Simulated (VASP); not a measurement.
Set up this calculation in VASP 6.6.1, as the native input.

```yaml
Task: G0W0 quasiparticle levels
Functional: r2SCAN
Potentials_or_basis: VASP PAW PBE potentials, release 64 (Ga_d_GW, As_GW)
Cutoff: 500 eV
k_mesh: 2 × 2 × 2
Occupations: gaussian, width 0.01 eV
Spin: no spin polarisation
Dipole_correction: no
GW_scheme: G0W0
GW_iterations: 1
Cutoff_of_the_response_function: 60
Frequency_points: 48
Empty_bands: 60
Further_INCAR_settings: ALGO = EVGW0; EDIFF = 1e-08; NBANDS = 69
```

Crystal: GaAs.

```xyz
2
Lattice="0.0000 2.8331 2.8331 2.8331 0.0000 2.8331 2.8331 2.8331 0.0000" Properties=species:S:1:pos:R:3 pbc="T T T"
Ga    0.0000    0.0000    0.0000
As    1.4165    1.4165    1.4165
```

One way to write it, as run:

POSCAR

```
GaAs
1.0
    0.0000000000      2.8330850947      2.8330850947
    2.8330850947      0.0000000000      2.8330850947
    2.8330850947      2.8330850947      0.0000000000
Ga As
1 1
Direct
    0.0000000000      0.0000000000      0.0000000000
    0.2500000000      0.2500000000      0.2500000000
```

INCAR.step1

```
SYSTEM = GaAs
PREC = Accurate
ENCUT = 500
EDIFF = 1E-8
ISMEAR = 0
SIGMA = 0.01
LREAL = .FALSE.
LASPH = .TRUE.
NELM = 80
ALGO = Normal
LWAVE = .TRUE.
LCHARG = .FALSE.
METAGGA = R2SCAN
LMIXTAU = .TRUE.
```

INCAR.step2

```
SYSTEM = GaAs
PREC = Accurate
ENCUT = 500
EDIFF = 1E-8
ISMEAR = 0
SIGMA = 0.01
LREAL = .FALSE.
LASPH = .TRUE.
NELM = 1
ALGO = Exact
LWAVE = .TRUE.
LCHARG = .FALSE.
METAGGA = R2SCAN
LMIXTAU = .TRUE.
NBANDS = 69
LOPTICS = .TRUE.
ISTART = 1
```

INCAR.step3

```
SYSTEM = GaAs
PREC = Accurate
ENCUT = 500
EDIFF = 1E-8
ISMEAR = 0
SIGMA = 0.01
LREAL = .FALSE.
LASPH = .TRUE.
ALGO = EVGW0
LWAVE = .FALSE.
LCHARG = .FALSE.
METAGGA = R2SCAN
LMIXTAU = .TRUE.
NELMGW = 1
NBANDS = 69
ENCUTGW = 60.0
NOMEGA = 48
PRECFOCK = Fast
ISTART = 1
NBANDSGW = 17
```

KPOINTS

```
regular mesh
0
G
  2 2 2
  0 0 0
```

Potentials or basis: VASP PAW PBE potentials, release 64 (Ga_d_GW, As_GW).

Launch:

```sh
$ cat potpaw_PBE.64/Ga_d_GW/POTCAR potpaw_PBE.64/As_GW/POTCAR > POTCAR
$ cp INCAR.step1 INCAR
$ mpirun -np 1 vasp_std > vasp.out
$ cp INCAR.step2 INCAR
$ mpirun -np 1 vasp_std > vasp.out
$ cp INCAR.step3 INCAR
$ mpirun -np 1 vasp_std > vasp.out
```

Results of the run:

The band gap on the k mesh, mean-field level is 0.90 eV, direct, the quasiparticle gap is 1.35 eV and the least direct quasiparticle gap is 1.53 eV.

Caveat: the k points lie up to 0.96 Å⁻¹ apart; screening cutoff and mesh are small and nothing is extrapolated, so the quasiparticle values aren't converged.

It took 64 s on 1 thread of Intel Xeon 6975P-C, on a shared host, peak memory 0.29 GiB.

Follow-up:

The output of the VASP run above holds a warning:

```
Automatic setting of frequency mesh for GW failed. Frequency mesh
properly not suitable for determining QP energies. Consider
increasing number of kpoints.
```

The frequency grid, with NOMEGA = 48 and OMEGAMAX left to VASP, is too coarse for a Kohn–Sham gap of 0.90 eV. The warning speaks of k-points, but it appears when OMEGAMAX/NOMEGA is more than about half the Kohn–Sham gap, and a denser frequency grid ends it on the same k mesh.

So the calculation was run again with these lines in the INCAR, and nothing else changed:

```
NOMEGA = 96
OMEGAMAX = 30
```

The warning no longer appears. A third run, with NOMEGA = 192, tests whether that is enough.

|  | first run | second run | third run |
| --- | --- | --- | --- |
| quasiparticle gap (eV) | 1.35 | 1.34 | 1.33 |
| least direct quasiparticle gap (eV) | 1.53 | 1.52 | 1.47 |

Here the coarse grid did little harm: the three values of the gap lie within 0.02 eV, and those of the direct gap within 0.06 eV. That could only be known by checking. The k mesh, the bands and the response cutoff are unchanged, so this says nothing about their convergence.

All runs used VASP 6.6.1, the later ones in a build with local bug fixes that don't change this comparison. The second took 121 s on one core of an Intel Xeon Platinum 8375C, on a shared host.
